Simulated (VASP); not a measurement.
# Si2GeP3: relaxation of cell and atoms with PBE

Si2GeP3:

```
Si Ge P
1.0
     3.20746    0.00000    0.00000
     0.00000    3.20746    0.00000
     0.00000    0.00000    9.10915
Si Ge P
2 1 3
Direct
  0.50000 0.50000 0.32223
  0.50000 0.50000 0.67777
  0.50000 0.50000 0.00000
  0.00000 0.00000 0.79389
  0.00000 0.00000 0.20611
  0.00000 0.00000 0.50000
```

```
Program                : VASP 6.6.1
Task                   : relaxation of cell and atoms
Functional             : PBE
Potentials or basis    : VASP PAW PBE potentials, release 64 (Si, Ge_d, P)
Cutoff                 : 600 eV
k mesh                 : 12 × 12 × 4
Occupations            : gaussian, width 0.1 eV
Spin                   : no spin polarisation
Dipole correction      : no
Further INCAR settings : ALGO = Normal; EDIFF = 1e-07; IBRION = 2; EDIFFG = -0.01; NSW = 100; ISIF = 3
```

* Relaxed volume: 15.56 Å³/atom
* Relaxed cell: a = 3.183 Å, b = 3.183 Å, c = 9.216 Å, α = 90.00°, β = 90.00°, γ = 90.00°
* Space group after relaxing (to 0.05 Å): P4/mmm (No. 123)
* Energy gained by relaxing: 0.7 meV/atom
* Ionic steps: 10
* Pressure after relaxing: 0.0 GPa
* Largest force after relaxing: 0.010 eV/Å

Forces on the atoms (eV/Å):
```
Si   0.000  0.000  0.010
Si   0.000  0.000 -0.010
Ge   0.000  0.000  0.000
P    0.000  0.000 -0.006
P    0.000  0.000  0.006
P    0.000  0.000  0.000
```

The path:
```
step  energy change (eV)  largest force (eV/Å)  pressure (GPa)  volume (Å³)
   1              0.0000                0.0289           -0.27        93.71
   2             -0.0007                0.0379            0.05        93.36
   3             -0.0008                0.0427            0.22        93.19
   4             -0.0015                0.0408            0.21        93.19
   5             -0.0036                0.0342            0.19        93.19
   6             -0.0007                0.0467            0.19        93.18
   7             -0.0042                0.0196            0.20        93.19
   8             -0.0042                0.0145           -0.19        93.57
   9             -0.0043                0.0121           -0.02        93.39
  10             -0.0044                0.0099            0.00        93.39
```

Final structure:
```
Si Ge P
1.0
     3.18320    0.00000    0.00000
     0.00000    3.18320    0.00000
     0.00000    0.00000    9.21621
Si Ge P
2 1 3
Direct
  0.50000 0.50000 0.32419
  0.50000 0.50000 0.67581
  0.50000 0.50000 0.00000
  0.00000 0.00000 0.79369
  0.00000 0.00000 0.20631
  0.00000 0.00000 0.50000
```

Levels at points of the mesh, in eV from the Fermi level:
```tsv
k point	band 15	band 16	band 17	band 18	band 19	band 20	band 21	band 22
(0.00, 0.00, 0.00)	-1.55	-0.60	-0.36	0.17	0.28	0.28	2.21	2.24
(0.50, 0.00, 0.00)	-3.19	-0.18	0.55	1.75	1.96	2.04	2.13	2.95
(0.50, 0.50, 0.00)	-5.49	-4.37	-4.37	-3.22	-1.63	-0.74	-0.73	-0.73
(0.00, 0.00, 0.50)	-1.82	-1.30	-0.64	0.69	0.69	1.91	1.98	2.34
(0.50, 0.00, 0.50)	-1.25	-0.73	-0.13	0.23	0.44	2.06	2.32	2.60
(0.50, 0.50, 0.50)	-4.36	-3.93	-3.61	-3.61	-2.57	-2.21	-2.21	-0.25
```

Wall time 23 min on 1 thread of Oxide Virtual Turin-like Processor, with other jobs on the host, peak memory 0.37 GiB.

Caveat: the bands computed are all filled at some k points, so no gap is given.

Follow-up:

There is a warning in the output of the VASP run above:

```
Your highest band is occupied at some k-points! Unless you are
performing a calculation for an insulator or semiconductor, without
unoccupied bands, you have included TOO FEW BANDS!! Please increase
the parameter NBANDS in file INCAR to ensure that the highest band
is unoccupied at all k-points. It is always recommended to include
a few unoccupied bands to accelerate the convergence of
molecular-dynamics runs (even for insulators or semiconductors),
since the presence of unoccupied bands improves wavefunction
prediction and helps to suppress 'band-crossings'.
```

With 22 bands the highest one wasn't always empty. A run without an empty band can't tell whether further states should be occupied, and if they should, its results are off.

So the calculation was run again with this line in the INCAR, all else as before:

```
NBANDS = 31
```

The warning no longer appears.

|  | first run | second run |
| --- | --- | --- |
| relaxed volume per atom (Å³) | 15.56 | 15.57 |
| relaxed length of the first cell vector (Å) | 3.183 | 3.183 |
| relaxed length of the third cell vector (Å) | 9.216 | 9.215 |

Here the values hardly move, which could only be known by checking.

Both runs used VASP 6.6.1, the later one in a build with local bug fixes. The second took 14 min on one core of an Intel Xeon 6975P-C, on a shared host.

The run was started with:

```sh
cat potpaw_PBE.64/Si/POTCAR potpaw_PBE.64/Ge_d/POTCAR potpaw_PBE.64/P/POTCAR > POTCAR
mpirun -np 1 vasp_std > vasp.out
```
